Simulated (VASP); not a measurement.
# MgO (Fm-3m) in VASP: notebook

MgO is run at these levels: LDA; tasks: single point.

All numbers are computed with VASP 6.6.1; they aren't measurements. Logs are shortened: lines on timing, memory, paths and dates and some standing lists are left out, and cuts for length are marked.

### 1 The cell of the first run

Symmetry: Fm-3m, No. 225, cubic system. Conventional cell: a = 4.129 Å, b = 4.129 Å, c = 4.129 Å, α = 90.00°, β = 90.00°, γ = 90.00°. Within 2.7 Å of Mg (site symmetry m-3m) lie 6 O at 2.06 Å. Within 2.7 Å of O (site symmetry m-3m) lie 6 Mg at 2.06 Å.

### 2 Single point, LDA

File INCAR:

```
SYSTEM = MgO
PREC = Accurate ; ENCUT = 600
EDIFF = 1E-6 ; ISMEAR = 0
SIGMA = 0.01 ; LREAL = .FALSE.
LASPH = .TRUE. ; NELM = 120
ALGO = Normal ; ISIF = 2
LWAVE = .FALSE. ; LCHARG = .FALSE.
NBANDS = 15 ; GGA_COMPAT = .FALSE.
```

File KPOINTS:

```
Automatic mesh
0
G
  10 10 10
  0 0 0
```

File POSCAR:

```
MgO
1.0
    0.0000000000      2.0642571777      2.0642571777
    2.0642571777      0.0000000000      2.0642571777
    2.0642571777      2.0642571777      0.0000000000
Mg O
1 1
Direct
    0.0000000000      0.0000000000      0.0000000000
    0.5000000000      0.5000000000      0.5000000000
```

Potentials or basis: VASP PAW LDA potentials, release 64 (Mg_sv, O).

On the command line:

```sh
cat potpaw_LDA.64/Mg_sv/POTCAR potpaw_LDA.64/O/POTCAR > POTCAR
mpirun -np 1 vasp_std > vasp.out
```

OUTCAR:

```text
SYSTEM = MgO
   PREC = Accurate
   ENCUT = 600
   EDIFF = 1E-6
   ISMEAR = 0
   LREAL = .FALSE.
   LASPH = .TRUE.
   NELM = 120
   ISIF = 2

 ion  position               nearest neighbor table
   1  0.000  0.000  0.000-   2 2.06   2 2.06   2 2.06   2 2.06   2 2.06   2 2.06
   2  0.500  0.500  0.500-   1 2.06   1 2.06   1 2.06   1 2.06   1 2.06   1 2.06

  LATTYP: Found a face centered cubic cell.
 ALAT       =     4.1285143554

  Lattice vectors:

 A1 = (   0.0000000000,   2.0642571777,   2.0642571777)
 A2 = (   2.0642571777,   0.0000000000,   2.0642571777)
 A3 = (   2.0642571777,   2.0642571777,   0.0000000000)

Analysis of symmetry for initial positions (statically):
=====================================================================
 Subroutine PRICEL returns:
 Original cell was already a primitive cell.

 Routine SETGRP: Setting up the symmetry group for a
 face centered cubic supercell.

 Subroutine GETGRP returns: Found 48 space group operations
 (whereof 48 operations were pure point group operations)
 out of a pool of 48 trial point group operations.

The static configuration has the point symmetry O_h .

Analysis of symmetry for dynamics (positions and initial velocities):
=====================================================================
 Subroutine PRICEL returns:
 Original cell was already a primitive cell.

 Routine SETGRP: Setting up the symmetry group for a
 face centered cubic supercell.

 Subroutine GETGRP returns: Found 48 space group operations
 (whereof 48 operations were pure point group operations)
 out of a pool of 48 trial point group operations.

The dynamic configuration has the point symmetry O_h .

 Subroutine INISYM returns: Found 48 space group operations
 (whereof 48 operations are pure point group operations),
 and found     1 'primitive' translations

----------------------------------------------------------------------------------------

                                     Primitive cell

  volume of cell :      17.5923

  direct lattice vectors                    reciprocal lattice vectors
     0.000000000  2.064257178  2.064257178    -0.242217881  0.242217881  0.242217881
     2.064257178  0.000000000  2.064257178     0.242217881 -0.242217881  0.242217881
     2.064257178  2.064257178  0.000000000     0.242217881  0.242217881 -0.242217881

  length of vectors
     2.919300497  2.919300497  2.919300497     0.419533677  0.419533677  0.419533677

  position of ions in fractional coordinates (direct lattice)
     0.000000000  0.000000000  0.000000000
     0.500000000  0.500000000  0.500000000

  ion indices of the primitive-cell ions
   primitive index   ion index
                 1           1
[... 87 lines left out ...]
   EFERMI =   0.00;   METHOD = LEGACY
   ISMEAR =     0;   SIGMA  =   0.01  broadening in eV -4-tet -1-fermi 0-gaus
   EFERMI_NEDOS =   21; number of points for ismear=-14 and -15
   IALGO  =     38    algorithm
   IMIX   =      4    mixing-type and parameters
     AMIX     =   0.40;   BMIX     =  1.00
     AMIX_MAG =   1.60;   BMIX_MAG =  1.00
  volume/ion in A,a.u.               =       8.80        59.36
  Fermi-wavevector in a.u.,A,eV,Ry     =   1.586138  2.997367 34.230005  2.515834
  Thomas-Fermi vector in A             =   2.685495
   LORBIT       =      0    0 simple, 1 ext, 2 COOP (PROOUT), +10 PAW based schemes
   GGA     = CA    functional components
   LHFCALC =     F    Hartree Fock is set to
   AEXX    =    0.0000 exact exchange contribution
   IVDW    =     0    specifies the selected vdW correction
   LEPSILON=     F    determine dielectric tensor
   LRPA    =     F    only Hartree local field effects (RPA)
 non-spin polarized calculation
 Gauss-broadening in eV      SIGMA  =   0.01
  energy-cutoff  :      600.00
  volume of cell :       17.59
 maximum number of plane-waves:       600
   NGX = 11   NGY = 11   NGZ = 11

 number of electron      15.9999982 magnetization

 Free energy of the ion-electron system (eV)
  ---------------------------------------------------
  ext. energy  EPLUGINS =         0.00000000
  ---------------------------------------------------
  free energy    TOTEN  =       -13.23738970 eV

  energy without entropy =      -13.23738970  energy(sigma->0) =      -13.23738970

 E-fermi :   3.2351     XC(G=0): -12.2483

 val. band max:        3.0378235483   @ k =   0.0000   0.0000   0.0000
 cond. band min:       8.3247318386   @ k =   0.0000   0.0000   0.0000
 fundamental gap:      5.2869082902
 Fermi energy:         3.2350556424

 k-point     1 :       0.0000    0.0000    0.0000
  band No.  band energies     occupation
      1     -68.1084      2.00000
      2     -35.5675      2.00000
      3     -35.5675      2.00000
      4     -35.5675      2.00000
      5     -14.2720      2.00000
      6       3.0378      2.00000
      7       3.0378      2.00000
      8       3.0378      2.00000
      9       8.3247      0.00000
     10      18.8859      0.00000
     11      18.8859      0.00000
     12      18.8859      0.00000
     13      23.0759      0.00000
     14      24.7815      0.00000
[... 401 lines left out ...]
      2     -35.6493      2.00000
      3     -35.6001      2.00000
      4     -35.5968      2.00000
      5     -12.8255      2.00000
      6      -0.7751      2.00000
      7       1.6242      2.00000
      8       1.8637      2.00000
      9      12.8832      0.00000
     10      13.3519      0.00000
     11      17.0257      0.00000
     12      21.6927      0.00000
     13      21.9148      0.00000
     14      28.3305      0.00000
     15      30.9583      0.00000

 [... further k-points ...]

------------------------ aborting loop because EDIFF is reached ----------------------------------------

  FORCE on cell =-STRESS in cart. coord.  units (eV):
  Direction    XX          YY          ZZ          XY          YZ          ZX
  --------------------------------------------------------------------------------------
  -------------------------------------------------------------------------------------
  Total        0.4914928      0.4914928      0.4914928      0.0000000      0.0000000      0.0000000
  in kB       44.7616802     44.7616802     44.7616802      0.0000000      0.0000000      0.0000000
  external PRESSURE =      44.7616802 kB  Pullay stress =       0.0000000 kB

 VOLUME and BASIS-vectors are now :
 -----------------------------------------------------------------------------
  energy-cutoff  :      600.00
  volume of cell :       17.59
      direct lattice vectors                 reciprocal lattice vectors
     0.000000000  2.064257178  2.064257178    -0.242217881  0.242217881  0.242217881
     2.064257178  0.000000000  2.064257178     0.242217881 -0.242217881  0.242217881
     2.064257178  2.064257178  0.000000000     0.242217881  0.242217881 -0.242217881

 POSITION                                       TOTAL-FORCE (eV/Angst)
 -----------------------------------------------------------------------------------
      0.00000      0.00000      0.00000         0.000000      0.000000      0.000000
      2.06426      2.06426      2.06426        -0.000000      0.000000     -0.000000
 -----------------------------------------------------------------------------------
    total drift:                                0.000000     -0.000000     -0.000000

  FREE ENERGIE OF THE ION-ELECTRON SYSTEM (eV)
  ---------------------------------------------------
  free  energy   TOTEN  =       -13.2373896979 eV

  energy  without entropy=      -13.2373896979  energy(sigma->0) =      -13.23738970
```

OSZICAR:

```text
N       E                     dE             d eps       ncg     rms          rms(c)
DAV:   1     0.132464896613E+03    0.13246E+03   -0.11412E+04  1434   0.143E+03
DAV:   2    -0.106079310806E+02   -0.14307E+03   -0.13642E+03  1697   0.383E+02
DAV:   3    -0.148344144197E+02   -0.42265E+01   -0.42101E+01  1838   0.656E+01
DAV:   4    -0.148730734682E+02   -0.38659E-01   -0.38656E-01  1599   0.649E+00
DAV:   5    -0.148735232043E+02   -0.44974E-03   -0.44973E-03  1781   0.580E-01    0.843E+00
DAV:   6    -0.132966162932E+02    0.15769E+01   -0.23982E+00  1508   0.150E+01    0.266E+00
DAV:   7    -0.132641169305E+02    0.32499E-01   -0.12980E-01  1676   0.301E+00    0.162E+00
DAV:   8    -0.132385101583E+02    0.25607E-01   -0.40610E-02  1711   0.193E+00    0.337E-01
DAV:   9    -0.132373525796E+02    0.11576E-02   -0.32304E-03  1564   0.503E-01    0.727E-02
DAV:  10    -0.132373969005E+02   -0.44321E-04   -0.13049E-04  1816   0.125E-01    0.373E-02
DAV:  11    -0.132373897609E+02    0.71396E-05   -0.12770E-05  1648   0.348E-02    0.497E-03
DAV:  12    -0.132373896979E+02    0.63062E-07   -0.92135E-08   950   0.411E-03
   1 F= -.13237390E+02 E0= -.13237390E+02  d E =-.193059-173
```

stdout:

```text
POSCAR found type information on POSCAR MgO
 POSCAR found :  2 types and       2 ions
 scaLAPACK will be used
 LDA part: xc-table for (Slater(with rela. corr.)+CA(PZ))
 , standard interpolation
 POSCAR, INCAR and KPOINTS ok, starting setup
 FFT: planning ... GRIDC
 FFT: planning ... GRID_SOFT
 FFT: planning ... GRID
 WAVECAR not read
 entering main loop
```

Run time: 14 s. Hardware: 1 thread of AMD EPYC 7R13 (Zen 3), shared host; peak memory 0.1 GiB.

Results:

| Quantity | Value |
| --- | --- |
| Free energy | -13.2374 eV |
| Pressure | 4.5 GPa |
| Band gap on the k mesh | 5.29 eV |

Levels at points of the mesh, in eV from the valence-band top:
```csv
k point,band 6,band 7,band 8,band 9,band 10,band 11
"(0.00, 0.00, 0.00)",0.00,0.00,0.00,5.29,15.85,15.85
"(0.50, 0.00, 0.00)",-4.96,-0.74,-0.74,8.12,13.10,16.62
"(0.50, 0.50, 0.00)",-4.37,-1.45,-1.45,8.94,10.42,13.53
```

Caveat: the cutoff is under 1.25 times the usual one of these potentials, so pressure, stress and relaxed cells hold a basis-set (Pulay) error; the cell is squeezed below the rest volume of this level.

### 3 Single point, LDA

This run uses another cell than the first one, of 8.94 Å³/atom.

File INCAR:

```
SYSTEM = MgO
PREC = Accurate
ENCUT = 600
EDIFF = 1E-6
ISMEAR = 0
SIGMA = 0.01
LREAL = .FALSE.
LASPH = .TRUE.
NELM = 120
ALGO = Normal
ISIF = 2
LWAVE = .FALSE.
LCHARG = .FALSE.
NBANDS = 15
GGA_COMPAT = .FALSE.
```

File KPOINTS:

```
regular mesh
0
G
  10 10 10
  0 0 0
```

File POSCAR:

```
MgO
1.0
    0.0000000000      2.0757469746      2.0757469746
    2.0757469746      0.0000000000      2.0757469746
    2.0757469746      2.0757469746      0.0000000000
Mg O
1 1
Direct
    0.0000000000      0.0000000000      0.0000000000
    0.5000000000      0.5000000000      0.5000000000
```

Potentials or basis: VASP PAW LDA potentials, release 64 (Mg_sv, O).

On the command line:

```sh
cat potpaw_LDA.64/Mg_sv/POTCAR potpaw_LDA.64/O/POTCAR > POTCAR
mpirun -np 1 vasp_std > vasp.out
```

It took 15 s on 1 thread of AMD EPYC 7R13 (Zen 3), shared host; peak memory 0.1 GiB.

Results (log left out):

| Quantity | Value |
| --- | --- |
| Free energy | -13.2447 eV |
| Pressure | 1.4 GPa |
| Band gap on the k mesh | 5.11 eV |

Levels at points of the mesh, in eV from the valence-band top:
| k point | band 5 | band 6 | band 7 | band 8 | band 9 | band 10 | band 11 | band 12 |
| --- | --- | --- | --- | --- | --- | --- | --- | --- |
| (0.00, 0.00, 0.00) | -17.22 | 0.00 | 0.00 | 0.00 | 5.11 | 15.76 | 15.76 | 15.76 |
| (0.50, 0.00, 0.00) | -15.72 | -4.88 | -0.72 | -0.72 | 8.01 | 12.91 | 16.45 | 16.45 |
| (0.50, 0.50, 0.00) | -15.48 | -4.30 | -1.43 | -1.43 | 8.93 | 10.24 | 13.35 | 19.30 |

Caveat: the cutoff is under 1.25 times the usual one of these potentials, so pressure, stress and relaxed cells hold a basis-set (Pulay) error.

Follow-up:

A setting needs another look in the VASP runs behind these results. With these potentials the plane-wave cutoff is too low for an accurate stress. An incomplete basis shows most in the stress, where it acts as a false pressure (Pulay stress), and so also in a relaxed cell. The usual choice for stresses is about 1.3 times the largest ENMAX.

The runs in the next table were repeated with the change shown and all else as before.

| run | change | quantity | first run | second run |
| --- | --- | --- | --- | --- |
| MgO, LDA, 10×10×10 mesh, Mg_sv, input cell of 8.80 Å³ per atom | ENCUT 600 → 650 | pressure (GPa) | 4.48 | 4.07 |
| MgO, LDA, 10×10×10 mesh, Mg_sv, input cell of 8.94 Å³ per atom | ENCUT 600 → 650 | pressure (GPa) | 1.37 | 0.99 |

As far as this setting goes, the second runs' values are the better ones. The other settings and the input cells are as before, and weren't tested. What the text above works out from the first values needs another look.

All runs used VASP 6.6.1, the later ones in a build with local bug fixes that don't change this comparison. The second runs took 6.7 s to 12 s each on one core of an Intel Xeon, on a shared host.
